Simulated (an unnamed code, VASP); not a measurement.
# Ti2NO2 in two plane-wave programs, part 2 of 2

Wanted: the spread between two codes on one cell, functional and k mesh. The cell is taken from a series of runs on this material, whose earlier steps may have relaxed, scaled, displaced or heated it; both programs get it as it stands.

VASP 6.6.1 and the unnamed code.

So far: Starting point; VASP: zone-centre phonons, PBEsol.

### 2. VASP: zone-centre phonons, PBEsol (continued)

Level of this step: PBEsol, no spin polarisation; plane waves and PAW (N, Ti_sv, O) (VASP).

Numbers of over 12 decimals in the logs are rounded to 6 here.

From OUTCAR (step 2):

```text
ion  position               nearest neighbor table
   1  0.000  0.000  0.307-   2 2.12   2 2.12   2 2.12   3 2.12   3 2.12   3 2.12
   2  0.333  0.667  0.345-   4 1.95   4 1.95   4 1.95   1 2.12   1 2.12   1 2.12
   3  0.667  0.333  0.268-   5 1.95   5 1.95   5 1.95   1 2.12   1 2.12   1 2.12
   4  0.667  0.333  0.374-   2 1.95   2 1.95   2 1.95
   5  0.333  0.667  0.239-   3 1.95   3 1.95   3 1.95

  LATTYP: Found a hexagonal cell.
 ALAT       =     2.9638609372
 C/A-ratio  =    10.9991665232

 Subroutine GETGRP returns: Found 12 space group operations
 (whereof  6 operations were pure point group operations)

The static configuration has the point symmetry C_3v.
 The point group associated with its full space group is D_3d.

 Found     37 irreducible k-points:

   k-points           NKPTS =     37   k-points in BZ     NKDIM =     37   number of bands    NBANDS=     26

   dimension x,y,z NGX =    24 NGY =   24 NGZ =  270
   dimension x,y,z NGXF=    48 NGYF=   48 NGZF=  540

   ENCUT  =  600.0 eV  44.10 Ry    6.64 a.u.   5.92  5.92 65.11*2*pi/ulx,y,z

   NELECT =      41.0000    total number of electrons

 k-points in reciprocal lattice and weights: Automatic mesh
   0.00000000  0.00000000  0.00000000       0.003
   0.05555556 -0.00000000  0.00000000       0.019
   0.11111111 -0.00000000  0.00000000       0.019
   0.16666667  0.00000000  0.00000000       0.019
   0.22222222  0.00000000  0.00000000       0.019
   0.27777778  0.00000000  0.00000000       0.019
   0.33333333 -0.00000000  0.00000000       0.019
   0.38888889 -0.00000000  0.00000000       0.019
   0.44444444  0.00000000  0.00000000       0.019
[...]
0.33333333  0.27777778  0.00000000       0.037
   0.33333333  0.33333333  0.00000000       0.006

 dipolmoment           0.000000      0.000000      0.000000 electrons x Angstroem

 average (electrostatic) potential at core
       1 -72.3739       2 -84.8773       3 -84.8773       4 -78.9807       5 -78.9807

[...]
0.00000      0.00000     10.00000        -0.000000     -0.000000     -0.000000
     -0.00000      1.71119     11.25252        -0.000000     -0.000000     -0.011314
      1.48193      0.85559      8.74748         0.000000      0.000000      0.011314
      1.48193      0.85559     12.19632        -0.000000     -0.000000      0.044684
     -0.00000      1.71119      7.80368        -0.000000      0.000000     -0.044684
 -----------------------------------------------------------------------------------
    total drift:                               -0.000000     -0.000000      0.000070

 Eigenvectors and eigenvalues of the dynamical matrix
 ----------------------------------------------------

[... 33 lines left out ...]
             X         Y         Z           dx          dy          dz
      0.000000  0.000000 10.000000     0.905161    0.000824   -0.000000
     -0.000000  1.711186 11.252521    -0.076798   -0.000070    0.000000
      1.481930  0.855593  8.747479    -0.076798   -0.000070   -0.000000
      1.481930  0.855593 12.196316    -0.290591   -0.000264    0.000000
     -0.000000  1.711186  7.803684    -0.290591   -0.000264   -0.000000

   6 f  =   10.684981 THz    67.135718 2PiTHz  356.412614 cm-1    44.189512 meV
             X         Y         Z           dx          dy          dz
      0.000000  0.000000 10.000000    -0.000227    0.285901    0.000000
     -0.000000  1.711186 11.252521     0.000315   -0.395897   -0.000000
      1.481930  0.855593  8.747479     0.000315   -0.395897    0.000000
      1.481930  0.855593 12.196316    -0.000437    0.549905   -0.000000
     -0.000000  1.711186  7.803684    -0.000437    0.549905    0.000000

   7 f  =   10.684981 THz    67.135718 2PiTHz  356.412614 cm-1    44.189512 meV
             X         Y         Z           dx          dy          dz
      0.000000  0.000000 10.000000     0.285901    0.000227    0.000000
     -0.000000  1.711186 11.252521    -0.395897   -0.000315   -0.000000
      1.481930  0.855593  8.747479    -0.395897   -0.000315    0.000000
      1.481930  0.855593 12.196316     0.549905    0.000437   -0.000000
     -0.000000  1.711186  7.803684     0.549905    0.000437    0.000000

   8 f  =    8.996160 THz    56.524539 2PiTHz  300.079591 cm-1    37.205111 meV
             X         Y         Z           dx          dy          dz
      0.000000  0.000000 10.000000     0.000000    0.000000    0.000000
     -0.000000  1.711186 11.252521    -0.000000   -0.000000    0.579427
      1.481930  0.855593  8.747479    -0.000000   -0.000000   -0.579427
      1.481930  0.855593 12.196316     0.000000    0.000000    0.405295
     -0.000000  1.711186  7.803684    -0.000000   -0.000000   -0.405295

   9 f  =    7.402169 THz    46.509199 2PiTHz  246.909777 cm-1    30.612897 meV
             X         Y         Z           dx          dy          dz
      0.000000  0.000000 10.000000     0.000000    0.000000    0.000000
     -0.000000  1.711186 11.252521    -0.000024   -0.164246    0.000000
      1.481930  0.855593  8.747479     0.000024    0.164246   -0.000000
      1.481930  0.855593 12.196316    -0.000102   -0.687767    0.000000
     -0.000000  1.711186  7.803684     0.000102    0.687767   -0.000000

  10 f  =    7.402169 THz    46.509199 2PiTHz  246.909777 cm-1    30.612897 meV
             X         Y         Z           dx          dy          dz
      0.000000  0.000000 10.000000     0.000000    0.000000   -0.000000
     -0.000000  1.711186 11.252521     0.164246   -0.000024    0.000000
      1.481930  0.855593  8.747479    -0.164246    0.000024    0.000000
      1.481930  0.855593 12.196316     0.687767   -0.000102    0.000000
     -0.000000  1.711186  7.803684    -0.687767    0.000102    0.000000

  11 f/i=    0.008853 THz     0.055623 2PiTHz    0.295291 cm-1     0.036611 meV
             X         Y         Z           dx          dy          dz
      0.000000  0.000000 10.000000    -0.289591    0.122802    0.000000
     -0.000000  1.711186 11.252521    -0.534741    0.226760    0.000000
      1.481930  0.855593  8.747479    -0.534741    0.226760   -0.000000
      1.481930  0.855593 12.196316    -0.309699    0.131329    0.000000
     -0.000000  1.711186  7.803684    -0.309699    0.131329   -0.000000

  12 f/i=    0.008853 THz     0.055623 2PiTHz    0.295291 cm-1     0.036611 meV
             X         Y         Z           dx          dy          dz
      0.000000  0.000000 10.000000     0.122802    0.289591    0.000000
     -0.000000  1.711186 11.252521     0.226760    0.534741    0.000000
      1.481930  0.855593  8.747479     0.226760    0.534741   -0.000000
      1.481930  0.855593 12.196316     0.131329    0.309699   -0.000000
     -0.000000  1.711186  7.803684     0.131329    0.309699   -0.000000

  13 f/i=    3.052759 THz    19.181050 2PiTHz  101.829076 cm-1    12.625191 meV
             X         Y         Z           dx          dy          dz
      0.000000  0.000000 10.000000     0.000000    0.000000    0.000000
     -0.000000  1.711186 11.252521    -0.687762   -0.002551    0.000000
      1.481930  0.855593  8.747479     0.687762    0.002551   -0.000000
      1.481930  0.855593 12.196316     0.164245    0.000609    0.000000
     -0.000000  1.711186  7.803684    -0.164245   -0.000609    0.000000

  14 f/i=    3.052759 THz    19.181050 2PiTHz  101.829076 cm-1    12.625191 meV
             X         Y         Z           dx          dy          dz
      0.000000  0.000000 10.000000     0.000000    0.000000    0.000000
     -0.000000  1.711186 11.252521    -0.002551    0.687762    0.000000
      1.481930  0.855593  8.747479     0.002551   -0.687762   -0.000000
      1.481930  0.855593 12.196316     0.000609   -0.164245    0.000000
     -0.000000  1.711186  7.803684    -0.000609    0.164245   -0.000000

  15 f/i=   17.155128 THz   107.788847 2PiTHz  572.233467 cm-1    70.947876 meV
             X         Y         Z           dx          dy          dz
      0.000000  0.000000 10.000000    -0.000000   -0.000000   -0.635047
     -0.000000  1.711186 11.252521    -0.000000   -0.000000   -0.238297
      1.481930  0.855593  8.747479    -0.000000   -0.000000   -0.238297
      1.481930  0.855593 12.196316     0.000000    0.000000   -0.491500
     -0.000000  1.711186  7.803684    -0.000000   -0.000000   -0.491500

 ELASTIC MODULI CONTR FROM IONIC RELAXATION (kBar)
 Direction    XX          YY          ZZ          XY          YZ          ZX
 --------------------------------------------------------------------------------
 XX        -323.5176   -293.8987   -526.8201     -0.0000     60.7612      0.0000
 YY        -293.8987   -323.5176   -526.8201     -0.0000    -60.7612      0.0000
 ZZ        -526.8201   -526.8201  -1048.1788     -0.0000     -0.0000      0.0000
 XY          -0.0000     -0.0000     -0.0000    -14.8094      0.0000     71.1613
 YZ          60.7612    -60.7612     -0.0000      0.0000   -249.2956     -0.0000
 ZX           0.0000      0.0000      0.0000     71.1613     -0.0000   -341.9397
 --------------------------------------------------------------------------------

 vacuum level on the upper side and lower side of the slab         2.869         2.869
```

This run has no spin polarisation, so a moment on Ti, if there is one, isn't seen. Its electron count is odd, so without a moment it is a metal by construction. Energies printed during the response cycles are not total energies of the cell. The PAW data sets were made with PBE, which is usual practice but a small mismatch for other functionals.

### 3. The unnamed code: zone-centre phonons, PBEsol

The unnamed code runs on its PAW soft_1 files.

The same cell, functional, mesh and smearing now go to the unnamed code, which takes its cutoff from its data sets.

input.yaml

```yaml
crystal:
  lattice:
    - [2.9638609372, 0.0, 0.0]
    - [-1.4819304686, 2.5667788649, 0.0]
    - [0.0, 0.0, 32.6]
  atoms:
    - { symbol: "N", position: [0.0, 0.0, 0.3067484663] }
    - { symbol: Ti, position: [0.3333333333, 0.6666666667, 0.3451693486] }
    - { symbol: Ti, position: [0.6666666667, 0.3333333333, 0.2683275839] }
    - { symbol: O, position: [0.6666666667, 0.3333333333, 0.3741201157] }
    - { symbol: O, position: [0.3333333333, 0.6666666667, 0.2393768169] }
  periodic: [true, true, false]
kpoints:
  mp_grid: { grid: [18, 18, 1] }
hamiltonian:
  xc: pbesol
  pseudopotentials: { kind: paw, paw: { folder: soft_1 }, xc_functional: pbe }
scf:
  occupations: { method: methfessel_paxton, width: 0.2 }
output:
  eigenvalues: true
phonons:
  method: dfpt
```

On the command line:

```bash
dft run input.yaml --threads 4 --pin off --max-ram 16384MiB --backend cpu --events-out ev --progress --plain --runs-dir out
```

Output:

```text
Warning: crystal.symmetry: narrowed to the stabiliser of the run's FFT grids — unitary ops 12 → 6. A phonons.method: dfpt run fills in the rows of the dynamical matrix that it does not solve by its symmetry operations, which is exact only for operations that map its FFT grids onto themselves: filled in by any other, the frequencies could depend on the order in which like atoms are typed, or, by more than the grids' own error, on where the crystal sits among the grids' points. Excluded: 6 operations. The run can therefore solve more perturbations, solve them on more k-points, or both, and cost more. [rest of the remark cut]
Engine: dft, aarch64-unknown-linux-gnu
Pseudopotentials: kind: paw
Pseudopotential: N, paw, valence charge 5, recommended cutoff 420 eV (normal), soft_1/N.paw
Pseudopotential: Ti, paw, valence charge 12, recommended cutoff 420 eV (normal), soft_1/Ti.paw
Pseudopotential: O, paw, valence charge 6, recommended cutoff 420 eV (normal), soft_1/O.paw
Functional definition: PBEsol
  exchange = pbesol_x
  correlation = pbesol_c
Crystal: 5 atoms, lattice volume = 248.007 Å³
Basis set: ecut = 420 eV, 4729 PW (Γ), exchange–correlation on 40×40×450 points (8 copies of the dense FFT grid, shifted against one another)
Bands: 26, of which v1, the nominal top of the filled ones, is band 21 counted from 1 (20 counted from 0)
Symmetry: 12 space group operations
k-points: 91 of 324 (irreducible under 2 space group operations, time reversal used)
Non-local potential: N, projectors of the file, l = 0: 2, l = 1: 2, l = 2: 1
Non-local potential: Ti, projectors of the file, l = 0: 3, l = 1: 2, l = 2: 3, l = 3: 1
Non-local potential: O, projectors of the file, l = 0: 2, l = 1: 2, l = 2: 1
PAW form: soft (Blöchl's): semilocal exchange-correlation on the pseudo side does not see the compensation charge
PAW frozen core: N, regenerated for the run's functional, and the local potential with it (the file was generated under x = pbe(κ = 0.804, μ = 0.219515), c = pbe(β = 0.066725))
PAW frozen core: Ti, regenerated for the run's functional, and the local potential with it (the file was generated under x = pbe(κ = 0.804, μ = 0.219515), c = pbe(β = 0.066725))
PAW frozen core: O, regenerated for the run's functional, and the local potential with it (the file was generated under x = pbe(κ = 0.804, μ = 0.219515), c = pbe(β = 0.066725))
PAW one-centre angular grid: N, 110 points (default); XC on 64 Gauss nodes
PAW one-centre angular grid: Ti, 590 points (default); XC on 64 Gauss nodes
PAW one-centre angular grid: O, 110 points (default); XC on 64 Gauss nodes
Initial density: superposition of atomic densities (neutral atoms: chi_scale 0, normalization atom)
Initial wavefunctions: pseudopotential atomic-orbital guess
Functional: x = pbesol(κ = 0.804, μ = 0.123457), c = pbesol(β = 0.046)
SCF iter   1: F=—  HF=-6461.511291 eV  |F-HF|=—  |Δ(HF+E_count)|=         —  Δρ=9.49e-2  dr2=2.47e1  ethr=3.10e-3  ⟨swp⟩=9.4  Hψ=16400  notcnv=0
preconditioner: auto → LDOS  [metal: Δε(μ)=0.089 eV  Ē_g=11.865 eV  σ=0.200 eV  W_gap=0.36  n_scr=20 (ndim 8)  ℏωp=11.8 eV  f_vac=0.760  D(μ)=1.69/eV (n_scr^D=10)  β→1.0]
SCF iter   2: F=—  HF=-6460.077043 eV  |F-HF|=—  |Δ(HF+E_count)|=    1.43e0  S|Δr|=    0.00e0  Δρ=1.08e-1  dr2=2.68e1  ethr=3.10e-3  ⟨swp⟩=5.9  Hψ=8508  notcnv=0  defer=66
SCF iter   3: F=—  HF=-6455.574654 eV  |F-HF|=—  |Δ(HF+E_count)|=    4.50e0  S|Δr|=    0.00e0  Δρ=1.40e-2  dr2=5.86e-1  ethr=3.10e-3  ⟨swp⟩=5.2  Hψ=8378  notcnv=0
SCF iter   4: F=—  HF=-6455.466084 eV  |F-HF|=—  |Δ(HF+E_count)|=   1.09e-1  S|Δr|=    0.00e0  Δρ=5.18e-3  dr2=4.07e-2  ethr=1.43e-3  ⟨swp⟩=3.9  Hψ=6335  notcnv=0  defer=39
SCF iter   5: F=—  HF=-6455.457282 eV  |F-HF|=—  |Δ(HF+E_count)|=   8.80e-3  S|Δr|=    0.00e0  Δρ=1.89e-3  dr2=9.73e-3  ethr=9.92e-5  ⟨swp⟩=3.5  Hψ=5958  notcnv=0  defer=39
SCF iter   6: F=—  HF=-6455.456370 eV  |F-HF|=—  |Δ(HF+E_count)|=   9.12e-4  S|Δr|=    0.00e0  Δρ=2.54e-4  dr2=1.56e-4  ethr=2.37e-5  ⟨swp⟩=3.0  Hψ=4619  notcnv=0  defer=39
SCF iter   7: F=—  HF=-6455.456389 eV  |F-HF|=—  |Δ(HF+E_count)|=   1.84e-5  S|Δr|=    0.00e0  Δρ=1.49e-4  dr2=4.92e-5  ethr=3.81e-7  ⟨swp⟩=3.5  Hψ=5555  notcnv=0  defer=39
SCF iter   8: F=—  HF=-6455.456387 eV  |F-HF|=—  |Δ(HF+E_count)|=   2.05e-6  S|Δr|=    0.00e0  Δρ=1.25e-5  dr2=2.41e-7  ethr=1.20e-7  ⟨swp⟩=3.3  Hψ=5233  notcnv=0  defer=39
SCF iter   9: F=—  HF=-6455.456383 eV  |F-HF|=—  |Δ(HF+E_count)|=   4.15e-6  S|Δr|=    0.00e0  Δρ=9.38e-6  dr2=2.55e-7  ethr=5.88e-10  ⟨swp⟩=4.2  Hψ=6498  notcnv=0  defer=39
SCF iter  10: F=—  HF=-6455.456383 eV  |F-HF|=—  |Δ(HF+E_count)|=   2.28e-8  S|Δr|=    0.00e0  Δρ=1.20e-6  dr2=3.80e-9  ethr=5.88e-10  ⟨swp⟩=2.4  Hψ=3518  notcnv=0  defer=39
SCF iter  11: F=—  HF=-6455.456383 eV  |F-HF|=—  |Δ(HF+E_count)|=   9.83e-9  S|Δr|=    0.00e0  Δρ=5.84e-7  dr2=5.37e-10  ethr=9.28e-12  ⟨swp⟩=3.3  Hψ=5480  notcnv=0  defer=39
SCF iter  12: F=—  HF=-6455.456383 eV  |F-HF|=—  |Δ(HF+E_count)|=   1.34e-9  S|Δr|=    0.00e0  Δρ=1.60e-7  dr2=3.96e-11  ethr=1.31e-12  ⟨swp⟩=3.9  Hψ=5762  notcnv=0  defer=39
SCF iter  13: F=-6455.456383 eV  HF=-6455.456383 eV  |F-HF|=8.19e-12  |Δ(HF+E_count)|=  4.37e-11  S|Δr|=    0.00e0  Δρ=3.80e-8  dr2=2.58e-12  ethr=1.00e-12  ⟨swp⟩=16.7  Hψ=20397  notcnv=0
SCF 1 converged in 13 iterations: F = -6455.456383 eV  dr2 = 2.58e-12
  greatest PAW one-centre occupation: 0.998 electrons in one spin orbital (limit 2), on the Ti atom at site 2 (counted from 0), in its partial waves of l = 0
DFPT response loops at Γ: preconditioner auto → none (partly filled bands, converged f_vac=0.778); β = 0.50; Broyden in place of MSR1
SCF converged after 13 iterations
Stability not checked: this state was not tested for a lower state beside it, because cold or Methfessel-Paxton smearing, or corrected tetrahedra, fill the levels in a way that the test cannot read (fill_not_monotonic; see scf.lower_state_search)
Free energy (F): -6455.456383 eV
Harris-Foulkes:  -6455.456383 eV  (|F-HF|=8.19e-12)
Internal energy: -6455.447985 eV  (E = F + TS)
E sigma→0 (E₀):  -6455.454283 eV
Entropy (-TS):   -0.008398 eV (-1.680 meV/atom)
Fermi energy:    -5.821950 eV
--- Per-component energies (eV) ---
  E_band       = -1076.431288
  E_kinetic    = 1026.227218
  E_local      = -128757.806153  (includes V_loc(G=0)·N_el)
  E_nonlocal   = 260.349948
  E_hartree    = 63696.496764
  E_xc         = -433.290586
  E_vxc        = -549.731490  (∫ρ·V_xc dr)
  E_paw        = -2468.246307  (= ΣΔE_a)
  E_vpaw       = -448.466536  (= ΣTr[D̂ρ^β])
  E_aug_tail   = 0.002235  (compensation charges beyond the density's cutoff)
  E_ewald      = 60220.441454
  E_core_change = 0.377444  (= ΣΔE_core)
  E_smearing   = -0.008398  (= −TS)
  E_closure    = -0.000000  (closes the sum)
  Σ components = -6455.456383   (vs F -6455.456383, Δ=0.00e0)
--- Band table (eV; the first three rows and the last of 91) ---
  k-point 0: bands = [... 17 lower, -8.6229, -8.0855, -8.0855, -5.7904, -5.7904, -5.0033, -4.7943, -4.7943, ... 1 higher]
  k-point 1: bands = [... 17 lower, -8.5335, -8.3365, -8.2085, -5.7216, -5.6587, -5.1304, -4.7890, -4.6244, ... 1 higher]
  k-point 2: bands = [... 17 lower, -8.9591, -8.4948, -8.3593, -5.7279, -5.3688, -5.1145, -4.7419, -4.4008, ... 1 higher]
  k-point 90: bands = [... 17 lower, -9.9496, -9.7707, -9.4196, -5.5297, -4.7647, -4.4002, -4.0982, -3.8510, ... 1 higher]
--- Phonons (Γ-DFPT): 10 representative perturbations + reference, on 91 of 324 k-points (Σ response iterations 66) ---
  ASR residual: 6.305e-5 → 0.000e0 eV/Å²; symmetrization residual: 7.596e-6 eV/Å²
  The last average, over the group as it would stand without the narrowing to the FFT grids, took up to 1.201e-6 eV/Å² of the zone centre's force constants
  ASR residual per site (eV/Å²): 6.31e-5 4.36e-5 4.21e-5 2.99e-5 2.95e-5
  Γ frequencies (cm⁻¹): -108.41 -108.41 0.00 0.00 0.00 243.41 243.41 295.73 350.82 350.82 501.57 501.57 596.23 606.06 665.69
  non-analytic LO–TO correction: not included (Born effective charges unavailable; polar crystals: no LO–TO splitting at Γ)
```

The job ended after 4.3 min (4 threads of Arm Neoverse V1, shared host; peak memory 2.2 GiB).

### 4. Differences

Known differences besides the potentials themselves: the unnamed code cuts the interaction across the vacuum, VASP repeats the sheet with a dipole correction (LDIPOL); the cutoff is 420 eV in the unnamed code and 600 eV in VASP; the unnamed code makes its cores anew for this functional, VASP keeps those of its PBE data sets. Total energies have different zeros and are not compared.

Compared:

| quantity | unnamed code | VASP | difference |
| --- | --- | --- | --- |
| frequency 1 of the sorted lists (cm⁻¹) | -108.4 | -572.2 | +463.8 |

That frequency is where the two lists differ most. Here are all the zone-centre modes by rising frequency (cm⁻¹; imaginary ones negative). Three are rigid translations and should lie at zero:

| program | modes |
| --- | --- |
| unnamed code | -108.4, -108.4, 0.0, 0.0, 0.0, 243.4, 243.4, 295.7, 350.8, 350.8, 501.6, 501.6, 596.2, 606.1, 665.7 |
| VASP | -572.2, -101.8, -101.8, -0.3, -0.3, 246.9, 246.9, 300.1, 356.4, 356.4, 503.0, 503.0, 602.4, 606.6, 788.3 |

Not compared: the zone-centre modes one by one (VASP has an acoustic mode far from zero). Where the cell holds vacuum, a pressure given here is an average over it and none of the material.

### 5. Outcome

- difference in frequency 1 of the sorted lists (zone-centre phonons, PBEsol): 464 cm⁻¹

What this shows: The difference in frequency 1 of the sorted lists is 464 cm⁻¹ (zone-centre phonons, PBEsol). What causes the difference of the zone-centre phonons, PBEsol pair stays open here. Such differences can come from data sets, numerical settings and the points named under the comparisons, not from the functional's error against experiment.

### Correction: the dipole correction in a response run

The input of VASP's phonon run of Ti2NO2 at PBEsol combines linear response (IBRION = 8) with the dipole correction (LDIPOL). VASP doesn't warn of that, but in this version the combination can spoil the modes that move atoms along the normal. The modes show it: a free slab can be moved in any direction at no cost, so three of them must be zero, yet only two lie within 10 cm⁻¹ of zero.

The rerun leaves the dipole correction out. Changes to INCAR:

```diff
-LDIPOL = .TRUE.
-IDIPOL = 3
-DIPOL = 0.5 0.5 0.307
-LVHAR = .TRUE.
-KPAR = 2
+KPAR = 16
```

KPAR shares the k points among the ranks. The runs side by side:

| run | LDIPOL |
| --- | --- |
| first run | on |
| rerun | off |
| finite displacements | on |

The modes in cm⁻¹, with imaginary ones negative and each column sorted, so that a row need not be the same vibration throughout:

| no. | first run | rerun | finite displacements | unnamed code, unchanged |
| --- | --- | --- | --- | --- |
| 1 | -572.2 | -102.2 | -100.3 | -108.4 |
| 2 | -101.8 | -102.2 | -100.3 | -108.4 |
| 3 | -101.8 | -0.2 | -0.2 | 0.0 |
| 4 | -0.3 | -0.1 | -0.2 | 0.0 |
| 5 | -0.3 | -0.1 | -0.1 | 0.0 |
| 6 | 246.9 | 246.9 | 246.4 | 243.4 |
| 7 | 246.9 | 246.9 | 246.4 | 243.4 |
| 8 | 300.1 | 295.5 | 295.5 | 295.7 |
| 9 | 356.4 | 356.3 | 355.7 | 350.8 |
| 10 | 356.4 | 356.3 | 355.7 | 350.8 |
| 11 | 503.0 | 503.0 | 502.7 | 501.6 |
| 12 | 503.0 | 503.0 | 502.7 | 501.6 |
| 13 | 602.4 | 602.3 | 595.7 | 596.2 |
| 14 | 606.6 | 606.5 | 606.0 | 606.1 |
| 15 | 788.3 | 669.8 | 666.3 | 665.7 |

Finite displacements (IBRION = 6) are an independent check, and do work with the dipole correction. Row by row, the rerun and that check differ by at most 6.7 cm⁻¹. The first run was on 2 MPI ranks of Intel Xeon 6975P-C (Granite Rapids), shared host. The new runs used another build of VASP 6.6.1, on 16 MPI ranks of AMD EPYC (Zen 4) in a virtual machine, shared host.

Row by row, the first run and the rerun differ most at no. 1 (-572.2 against -102.2 cm⁻¹), no. 3 (-101.8 against -0.2 cm⁻¹) and no. 15 (788.3 against 669.8 cm⁻¹). Row by row, the rerun and the unnamed code differ most at no. 1 (-102.2 against -108.4 cm⁻¹) and no. 2 (-102.2 against -108.4 cm⁻¹). These values supersede the first ones. Other numbers and conclusions above still rest on the first settings, and may be off too.

[Lines on the potential files, build, host, timing and source positions are cut from VASP's logs without a mark.]

[Logs are printed without paths, hosts, clocks, repeated set-up lines and the standing remarks that a program may print on its own settings, such as how far it seeks lower states.]

[Hosts, paths, dates, database ids (printed as entryN), source tags and the programs' standing remarks are cut or masked in the printed files.]

[VASP runs that did not converge can be left out without a line of their own.]
